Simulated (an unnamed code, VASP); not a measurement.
## Nb2Al (Nb-Al-Nb stack, (111) layers): VASP beside the unnamed code

Aim: how closely do two programs agree when they are given the same cell, functional and k mesh? Of the first pair: The structure shown is the start of the unnamed-code relaxation below; VASP solves that cell, so the two are compared at the walk's first step.

Calculated with the unnamed code; plane waves, with VASP 6.6.1 beside it; LDA.

### Step 1. Set-up

The cell holds 3 atoms: 2 Nb and 1 Al. Its edges and angles: a = 2.864 Å, b = 2.864 Å, c = 33.153 Å, α = 90.0°, β = 90.0°, γ = 120.0°. It derives from Nb2Al. Vacuum lies along c. The height across the vacuum is the one that the program set for its solve, not the one typed.

### Step 2. The unnamed code: relaxation, LDA

The unnamed code runs on its PAW soft_1 files.

The two programs are compared at the cell with which this relaxation starts, whose forces are those of its first step.

input.yaml

```yaml
crystal:
  lattice:
    - [2.86378, 0.0, 0.0]
    - [-1.43189, 2.48011, 0.0]
    - [0.0, 0.0, 15.67654]
  atoms:
    - { symbol: Nb, position: [0.0, 0.0, 0.35084279] }
    - { symbol: Al, position: [0.33333333, 0.66666667, 0.5] }
    - { symbol: Nb, position: [0.66666667, 0.33333333, 0.64915721] }
  periodic: [true, true, false]
kpoints:
  mp_grid: { grid: [12, 12, 1] }
hamiltonian:
  xc: lda
  pseudopotentials: { kind: paw, paw: { folder: soft_1 }, xc_functional: pbe }
scf:
  occupations: { method: gaussian, width: 0.1 }
output:
  forces: true
  stress: true
  eigenvalues: true
relax:
  adjacent_minimum: "off"
  f_tol: 0.005
  max_steps: 80
  cell: { stress_2d_tol: 0.02 }
```

Launch:

```
> dft run input.yaml --threads 4 --pin off --max-ram 12288MiB --backend cpu --events-out ev --progress --plain --runs-dir out
```

Some long numbers in the logs are rounded to 6 decimals here.

The program printed:

```text
Warning: crystal.periodic: the lattice vector that does not repeat stood 0.000° off the slab's normal, 15.677 Å along it as the deck builds it. The run solves the slab on a vector along the normal, 33.153 Å long, with every atom where it was (on the deck's vector they left 11.00 Å outside them, and the widest stretch free of ions among them is 2.34 Å). A fractional position that the run reports is one of the run's ce [...]
crystal.periodic: the lattice vector that does not repeat stood 0.000° off the slab's normal, 15.677 Å along it as the deck builds it. The run solves the slab on a vector along the normal, 33.153 Å long, with every atom where it was (on the deck's vector they left 11.00 Å outside them, and the widest stretch free of ions among them is 2.34 Å). A fractional position that the run reports is one of the run's cell, which [...]
Engine: dft, aarch64-unknown-linux-gnu
Pseudopotentials: kind: paw
Pseudopotential: Nb, paw, valence charge 13, recommended cutoff 420 eV (normal), soft_1/Nb.paw
Pseudopotential: Al, paw, valence charge 3, recommended cutoff 420 eV (normal), soft_1/Al.paw
Functional definition: SPW92
  exchange = slater_x
  correlation = pw_c
Crystal: 3 atoms, lattice volume = 235.469 Å³
Basis set: ecut = 420 eV, 4623 PW (Γ)
Bands: 19, of which v1, the nominal top of the filled ones, is band 15 counted from 1 (14 counted from 0)
Symmetry: 12 space group operations
Space group: P-3m1 (ITA 164), of the structure as read, at distance tolerance 6.2e-5 Å
k-points: 19 of 144
Non-local potential: Nb, projectors of the file, l = 0: 3, l = 1: 2, l = 2: 2, l = 3: 1
Non-local potential: Al, projectors of the file, l = 0: 2, l = 1: 2, l = 2: 1
PAW form: soft (Blöchl's): semilocal exchange-correlation on the pseudo side does not see the compensation charge
PAW frozen core: Nb, regenerated for the run's functional, and the local potential with it (the file was generated under x = pbe(κ = 0.804, μ = 0.219515), c = pbe(β = 0.066725))
PAW frozen core: Al, regenerated for the run's functional, and the local potential with it (the file was generated under x = pbe(κ = 0.804, μ = 0.219515), c = pbe(β = 0.066725))
PAW one-centre angular grid: Nb, 590 points (default); XC on 64 Gauss nodes
PAW one-centre angular grid: Al, 110 points (default); XC on 64 Gauss nodes
Initial density: superposition of atomic densities (neutral atoms: chi_scale 0, normalization atom)
Initial wavefunctions: pseudopotential atomic-orbital guess
Functional: x = slater, c = lda
SCF iter   1: F=—  HF=-9397.626731 eV  |F-HF|=—  |Δ(HF+E_count)|=         —  Δρ=3.67e-2  dr2=1.40e1  ethr=3.10e-3  ⟨swp⟩=13.7  Hψ=3238  notcnv=0
preconditioner: auto → LDOS  [metal: Δε(μ)=0.016 eV  Ē_g=4.407 eV  σ=0.100 eV  W_gap=0.09  n_scr=20 (ndim 8)  ℏωp=8.7 eV  f_vac=0.698  D(μ)=4.90/eV (n_scr^D=20)  β→1.0]
[...]
iter 7 did not close the SCF: its close was put off until two iterations running show no level that it waits for move by more than its bar (scf_convergence_deferred on its scf_iter line)
SCF iter   7: F=-9395.786662 eV  HF=-9395.786663 eV  |F-HF|=2.26e-7  |Δ(HF+E_count)|=   1.11e-7  Δρ=4.20e-6  dr2=2.50e-7  ethr=1.03e-9  ⟨swp⟩=13.8  Hψ=2477  notcnv=0
iter 8 did not close the SCF: its close was put off until two iterations running show no level that it waits for move by more than its bar (scf_convergence_deferred on its scf_iter line)
SCF iter   8: F=-9395.786663 eV  HF=-9395.786663 eV  |F-HF|=6.26e-9  |Δ(HF+E_count)|=   1.66e-8  Δρ=9.76e-7  dr2=7.41e-9  ethr=8.63e-10  ⟨swp⟩=5.1  Hψ=1467  notcnv=0
SCF iter   9: F=-9395.786663 eV  HF=-9395.786663 eV  |F-HF|=8.19e-11  |Δ(HF+E_count)|=  4.75e-10  Δρ=1.62e-7  dr2=8.04e-11  ethr=2.55e-11  ⟨swp⟩=3.6  Hψ=1449  notcnv=0
SCF 3 converged in 9 iterations: F = -9395.786663 eV  dr2 = 8.04e-11
relax step   3: F+E_penalty+E_count = -9395.78666266 eV  Δ(F+E_penalty+E_count) = -1.090e-2 eV  max|allowed force component| = 1.056e-1 eV/Å  Δτ_max = 0.0514 Å  P = -0.253 N/m  Ω = 214.910 Å³  energy of the carried Pulay correction = +3.406e-4 eV  fix = [c, alpha, beta]  reactions: c -0.000 N/m  (9 SCF iters, dr2 threshold 3.00e-7 eV, accepted)
[...]
relax step   4: F+E_penalty+E_count = -9395.78860238 eV  Δ(F+E_penalty+E_count) = -1.940e-3 eV  max|allowed force component| = 3.227e-3 eV/Å  Δτ_max = 0.0183 Å  P = -0.098 N/m  Ω = 215.092 Å³  energy of the carried Pulay correction = +3.375e-4 eV  fix = [c, alpha, beta]  reactions: c -0.000 N/m  (6 SCF iters, dr2 threshold 3.00e-7 eV, accepted)
[...]
relax step   5: F+E_penalty+E_count = -9395.78861818 eV  Δ(F+E_penalty+E_count) = -1.581e-5 eV  max|allowed force component| = 1.242e-4 eV/Å  Δτ_max = 0.0002 Å  P = -0.000 N/m  Ω = 214.955 Å³  energy of the carried Pulay correction = +3.399e-4 eV  fix = [c, alpha, beta]  reactions: c -0.000 N/m  (4 SCF iters, dr2 threshold 1.12e-8 eV, accepted)
[...]
relax step   6: F+E_penalty+E_count = -9395.78845765 eV  Δ(F+E_penalty+E_count) = +1.605e-4 eV  max|allowed force component| = 1.865e-4 eV/Å  Δτ_max = 0.0000 Å  P = -0.008 N/m  Ω = 214.955 Å³  fix = [c, alpha, beta]  reactions: c -0.000 N/m  stress off target by 7.92e-3 N/m on what of the cell is left free  SCF on the basis re-selected at this cell (its energy is not comparable with the rows above)  (6 SCF iters)
basis re-selected at this cell: Δ(F+E_penalty+E_count) = +1.605e-4 eV, ΔP = -0.008 N/m vs the last step (what re-selecting the basis moved, of the pressure what is left beyond the Pulay correction that the steps carried, after the strain that the cell walked since its last selection, with what the two solves' SCF thresholds leave and, on support functions, any second-order correction that the steps lacked; it is no m [...]
SCF converged after 6 iterations
Free energy (F): -9395.788458 eV
Harris-Foulkes:  -9395.788458 eV  (|F-HF|=2.91e-11)
Internal energy: -9395.768221 eV  (E = F + TS)
E sigma→0 (E₀):  -9395.778339 eV
Entropy (-TS):   -0.020236 eV (-6.745 meV/atom)
Fermi energy:    -5.738320 eV
--- Per-component energies (eV) ---
  E_band       = -779.464689
  E_kinetic    = 774.279849
  E_local      = -68074.770661  (includes V_loc(G=0)·N_el)
  E_nonlocal   = 213.714410
  E_hartree    = 33492.662695
  E_xc         = -366.720352
  E_vxc        = -430.054052  (∫ρ·V_xc dr)
  E_paw        = -6394.279751  (= ΣΔE_a)
  E_vpaw       = -247.959588  (= ΣTr[D̂ρ^β])
  E_aug_tail   = 0.000083  (compensation charges beyond the density's cutoff)
  E_ewald      = 30958.438402
  E_core_change = 0.907104  (= ΣΔE_core)
  E_smearing   = -0.020236  (= −TS)
  E_closure    = -0.000000  (closes the sum)
  Σ components = -9395.788458   (vs F -9395.788458, Δ=0.00e0)
--- Forces (eV/Å), atoms counted from 1 ---
  atom   1  Nb     0.00000000     0.00000000    -0.00018651
  atom   2  Al    -0.00000000     0.00000000     0.00000000
  atom   3  Nb     0.00000000    -0.00000000     0.00018651
  max |Σ_I F_I| component: 6.04e-24 eV/Å
--- 2D stress c σ (N/m, compression-positive) ---
       -0.007921       0.000000      -0.000000
        0.000000      -0.007921       0.000000
       -0.000000       0.000000      -0.000000
  P = ½ c Tr σ = -0.0079 N/m
--- Band table (eV; the first three rows and the last of 19) ---
  k-point 0: bands = [... 11 lower, -8.0042, -5.8973, -5.4973, -5.2001, -5.2001, -5.2000, -5.2000, -1.6837]
  k-point 1: bands = [... 11 lower, -7.8515, -5.8589, -5.6091, -5.5006, -5.4863, -4.9211, -4.9189, -2.4062]
  k-point 2: bands = [... 11 lower, -7.5286, -6.0396, -6.0117, -5.8879, -5.8565, -4.1088, -4.1032, -3.2634]
  k-point 18: bands = [... 11 lower, -7.2798, -5.8569, -5.8569, -5.8094, -5.8050, -5.5526, -5.5526, -2.1648]
--- Relaxed structure (5 steps of the walk, 5 accepted, 1 SCFs on fresh bases) ---
  F+E_penalty+E_count = -9395.78845765 eV   max|allowed force component| = 1.865e-4 eV/Å   (the final SCF, on the basis selected at the relaxed cell)
  cell:  # Å, volume = 214.9554 Å³
    - [2.736194, 0, 0]
    - [-1.368097, 2.369614, 0]
    - [0, 0, 33.153076]
  atoms:
    - { symbol: Nb, position: [-1.1231493460412944e-18, 0, 0.164586] }
    - { symbol: Al, position: [0.333333, 0.666667, 0.236427] }
    - { symbol: Nb, position: [0.666667, 0.333333, 0.308267] }
```

It took 13 s on 4 threads of Arm Neoverse V1, shared host; peak memory 0.51 GiB.

Reading the cycles: dr2 is the Hartree energy of the density residual (eV), the measure of convergence; HF is the Harris–Foulkes estimate of the energy, which meets the free energy F at convergence.

### Step 3. VASP: single point, LDA, start cell, pair 1

The same cell, functional (in two slightly different forms), mesh and smearing now go to VASP, with its own data sets.

Lines of VASP's logs that name or quote its potential files are left out.

INCAR

```
SYSTEM = Nb2Al
PREC = Accurate
ENCUT = 400
EDIFF = 1E-06
NELM = 120
ISMEAR = 0
SIGMA = 0.1
LREAL = .FALSE.
ALGO = Normal
GGA = CA
NBANDS = 20
LASPH = .TRUE.
LORBIT = 11
LWAVE = .FALSE.
LCHARG = .FALSE.
ISIF = 2
LDIPOL = .TRUE.
IDIPOL = 3
DIPOL = 0.5 0.5 0.236
LVHAR = .TRUE.
GGA_COMPAT = .FALSE.
NELMDL = -8
KPAR = 2
```

POSCAR

```
Nb2Al
1.0
    2.8637820000      0.0000000000      0.0000000000
   -1.4318910000      2.4801080000      0.0000000000
    0.0000000000      0.0000000000     33.1530760000
Nb Al
2 1
Direct
    0.0000000000      0.0000000000      0.1658971554
    0.6666667339      0.3333334677      0.3069561027
    0.3333332661      0.6666665323      0.2364266290
```

KPOINTS

```
Automatic mesh
0
Gamma
12 12 1
0 0 0
```

Potentials, in the order of the species: Nb_sv and Al (LDA family, release 64).

Launch:

```
> mpirun -np 2 vasp_std
```

The program printed:

```text
[banner, memory and clock lines left out]
running    2 mpi-ranks, on    1 nodes
 distrk:  each k-point on    1 cores,    2 groups
 distr:  one band on    1 cores,    1 groups

 POSCAR found type information on POSCAR NbAl
 POSCAR found :  2 types and       3 ions
 LDA part: xc-table for (Slater(with rela. corr.)+CA(PZ))
 , standard interpolation
 POSCAR, INCAR and KPOINTS ok, starting setup
 FFT: planning ... GRIDC
 FFT: planning ... GRID_SOFT
 FFT: planning ... GRID
 WAVECAR not read
 entering main loop
       N       E                     dE             d eps       ncg     rms          rms(c)
DAV:   1     0.196936176417E+03    0.19694E+03   -0.13706E+04  1056   0.938E+02
DAV:   2    -0.232629388810E+01   -0.19926E+03   -0.19413E+03  1096   0.356E+02
DAV:   3    -0.242122006838E+02   -0.21886E+02   -0.21277E+02  1320   0.793E+01
DAV:   4    -0.259933068975E+02   -0.17811E+01   -0.17309E+01  1160   0.247E+01
DAV:   5    -0.260799266495E+02   -0.86620E-01   -0.85748E-01  1328   0.467E+00
DAV:   6    -0.260819144074E+02   -0.19878E-02   -0.19828E-02  1160   0.737E-01
DAV:   7    -0.260820184234E+02   -0.10402E-03   -0.10385E-03  1264   0.145E-01
DAV:   8    -0.260820227159E+02   -0.42925E-05   -0.42866E-05  1212   0.278E-02    0.971E+00
DAV:   9    -0.245684973569E+02    0.15135E+01   -0.12838E+01  1048   0.203E+01    0.355E+00
DAV:  10    -0.242812650208E+02    0.28723E+00   -0.33774E+00   884   0.995E+00    0.200E+00
DAV:  11    -0.241489080167E+02    0.13236E+00   -0.61353E-01  1160   0.523E+00    0.923E-01
DAV:  12    -0.241521859513E+02   -0.32779E-02   -0.70244E-02  1168   0.158E+00    0.462E-01
DAV:  13    -0.241497233098E+02    0.24626E-02   -0.17383E-02  1084   0.811E-01    0.997E-02
DAV:  14    -0.241500114830E+02   -0.28817E-03   -0.97509E-04  1120   0.295E-01    0.539E-02
DAV:  15    -0.241503899657E+02   -0.37848E-03   -0.18904E-04  1132   0.926E-02    0.257E-02
DAV:  16    -0.241508232217E+02   -0.43326E-03   -0.11174E-04   956   0.462E-02    0.179E-02
DAV:  17    -0.241512019746E+02   -0.37875E-03   -0.95709E-05   972   0.471E-02    0.694E-03
DAV:  18    -0.241513619589E+02   -0.15998E-03   -0.27863E-05   824   0.242E-02    0.435E-03
DAV:  19    -0.241514531423E+02   -0.91183E-04   -0.78621E-06   776   0.147E-02    0.242E-03
DAV:  20    -0.241515098881E+02   -0.56746E-04   -0.41000E-06   672   0.792E-03    0.217E-03
DAV:  21    -0.241515332444E+02   -0.23356E-04   -0.13961E-06   644   0.724E-03    0.100E-03
DAV:  22    -0.241515407367E+02   -0.74923E-05   -0.38187E-07   588   0.382E-03    0.472E-04
DAV:  23    -0.241515462506E+02   -0.55139E-05   -0.26470E-07   544   0.305E-03    0.361E-04
DAV:  24    -0.241515464549E+02   -0.20430E-06   -0.82585E-08   508   0.251E-03
   1 F= -.24151546E+02 E0= -.24131124E+02  d E =-.408443E-01
```

From OUTCAR (step 3):

```text
ion  position               nearest neighbor table
   1  0.000  0.000  0.166-   3 2.86   3 2.86   3 2.86
   2  0.667  0.333  0.307-   3 2.86   3 2.86   3 2.86
   3  0.333  0.667  0.236-   2 2.86   2 2.86   1 2.86   1 2.86   1 2.86   2 2.86

  LATTYP: Found a hexagonal cell.
 ALAT       =     2.8637820000
 C/A-ratio  =    11.5766758783

 Subroutine GETGRP returns: Found 12 space group operations
 (whereof  6 operations were pure point group operations)

The static configuration has the point symmetry C_3v.
 The point group associated with its full space group is D_3d.

 Found     19 irreducible k-points:

   k-points           NKPTS =     19   k-points in BZ     NKDIM =     19   number of bands    NBANDS=     20

   dimension x,y,z NGX =    20 NGY =   20 NGZ =  216
   dimension x,y,z NGXF=    40 NGYF=   40 NGZF=  432

   ENCUT  =  400.0 eV  29.40 Ry    5.42 a.u.   4.67  4.67 54.06*2*pi/ulx,y,z

   NELECT =      29.0000    total number of electrons

 k-points in reciprocal lattice and weights: Automatic mesh
   0.00000000  0.00000000  0.00000000       0.007
   0.08333333 -0.00000000  0.00000000       0.042
   0.16666667 -0.00000000  0.00000000       0.042
   0.25000000 -0.00000000  0.00000000       0.042
   0.33333333 -0.00000000  0.00000000       0.042
   0.41666667 -0.00000000  0.00000000       0.042
   0.50000000 -0.00000000  0.00000000       0.021
   0.08333333  0.08333333  0.00000000       0.042
   0.16666667  0.08333333  0.00000000       0.083
[...]
0.33333333  0.25000000  0.00000000       0.083
   0.33333333  0.33333333  0.00000000       0.014

 dipolmoment           0.000000      0.000000     -0.000001 electrons x Angstroem

 average (electrostatic) potential at core
       1 -89.9756       2 -89.9756       3 -79.7597

 E-fermi :  -1.9454

 k-point     1 :       0.0000    0.0000    0.0000
  band No.  band energies     occupation
    ...
      9     -10.5507      2.00000
     10      -6.8825      2.00000
     11      -5.6304      2.00000
     12      -3.5936      2.00000
     13      -1.9914      1.48443
     14      -1.6651      0.00007
     15      -1.3348      0.00000
     16      -1.3348      0.00000
     17      -1.3317      0.00000
     18      -1.3317      0.00000
    ...

 k-point     2 :       0.0833   -0.0000    0.0000
  band No.  band energies     occupation
    ...
      9     -10.3888      2.00000
     10      -6.6331      2.00000
     11      -5.3636      2.00000
     12      -3.4822      2.00000
     13      -1.9765      1.34005
     14      -1.7910      0.02897
     15      -1.5885      0.00000
     16      -1.5700      0.00000
     17      -1.1006      0.00000
     18      -1.0952      0.00000
    ...

 k-point     3 :       0.1667   -0.0000    0.0000
  band No.  band energies     occupation
    ...
     12      -3.2701      2.00000
     13      -2.1132      1.98232
     14      -2.0969      1.96786
     15      -2.0374      1.80659
     16      -1.9641      1.20873
     17      -0.4209      0.00000
     18      -0.4089      0.00000
     19       0.5594      0.00000
     20       1.0977      0.00000

  Total       -4.7623107     -4.7623108     -0.4546557      0.0000000     -0.0000000      0.0000000
  in kB      -32.4036498    -32.4036508     -3.0935621      0.0000000     -0.0000000      0.0000000
  external PRESSURE =     -22.6336209 kB  Pullay stress =       0.0000000 kB

  energy-cutoff  :      400.00
  volume of cell :      235.47
      direct lattice vectors                 reciprocal lattice vectors
     2.863782000  0.000000000  0.000000000     0.349188590  0.201604124  0.000000000
    -1.431891000  2.480108000  0.000000000     0.000000000  0.403208247  0.000000000
     0.000000000  0.000000000 33.153076000     0.000000000  0.000000000  0.030163114

 POSITION                                       TOTAL-FORCE (eV/Angst)
 -----------------------------------------------------------------------------------
      0.00000      0.00000      5.50000         0.000000      0.000000      0.057853
      1.43189      0.82670     10.17654        -0.000000     -0.000000     -0.057853
     -0.00000      1.65341      7.83827         0.000000      0.000000     -0.000000
 -----------------------------------------------------------------------------------
    total drift:                               -0.000000     -0.000635     -0.000134

  FREE ENERGIE OF THE ION-ELECTRON SYSTEM (eV)
  ---------------------------------------------------
  free  energy   TOTEN  =       -24.1515464549 eV

  energy  without entropy=      -24.1107021145  energy(sigma->0) =      -24.13112428

 vacuum level on the upper side and lower side of the slab         3.509         3.509

 total charge
# of ion       s       p       d       tot
------------------------------------------
    1        2.225   5.961   2.553  10.738
    2        2.225   5.961   2.553  10.738
    3        0.425   0.389   0.000   0.814
--------------------------------------------------
tot          4.874  12.310   5.106  22.290

[... 3 further parts left out ...]
```

The run ends at a pressure of -2.26 GPa, with forces up to 0.058 eV/Å.

### Step 4. Comparison

Known differences besides the potentials themselves: the two LDA forms differ slightly; the unnamed code cuts the interaction across the vacuum, VASP repeats the sheet with a dipole correction (LDIPOL); the cutoff is 420 eV in the unnamed code and 400 eV in VASP; VASP's log shows a relativistic correction to its local exchange, the unnamed code's none. Total energies have different zeros and are not compared.

Forces (eV/Å; atoms numbered as in POSCAR):

```
atom       unnamed x, y, z          VASP x, y, z
 Nb1   0.000, 0.000, 0.067   0.000, 0.000, 0.058
 Nb2  0.000, 0.000, -0.067  0.000, 0.000, -0.058
 Al3   0.000, 0.000, 0.000   0.000, 0.000, 0.000
```

The forces differ by 4.1 meV/Å r.m.s., which is 15.2 % of the r.m.s. force of 0.027 eV/Å (both taken over all components). Where the cell holds vacuum, a pressure given here is an average over it and none of the material.

### Step 5. The unnamed code: relaxation, LDA

This run makes the geometry at which the two programs are then compared.

The structure compared here is the end of the unnamed-code relaxation.

This is the run of step 2 again, met here at its other cell.

(Part 1 of 2 ends here.)

[Lines on the potential files, build, host, timing and source positions are cut from VASP's logs without a mark.]

[Logs are printed without paths, hosts, clocks, repeated set-up lines and the standing remarks that a program may print on its own settings, such as how far it seeks lower states.]

[Hosts, paths, dates, database ids (printed as entryN), source tags and the programs' standing remarks are cut or masked in the printed files.]
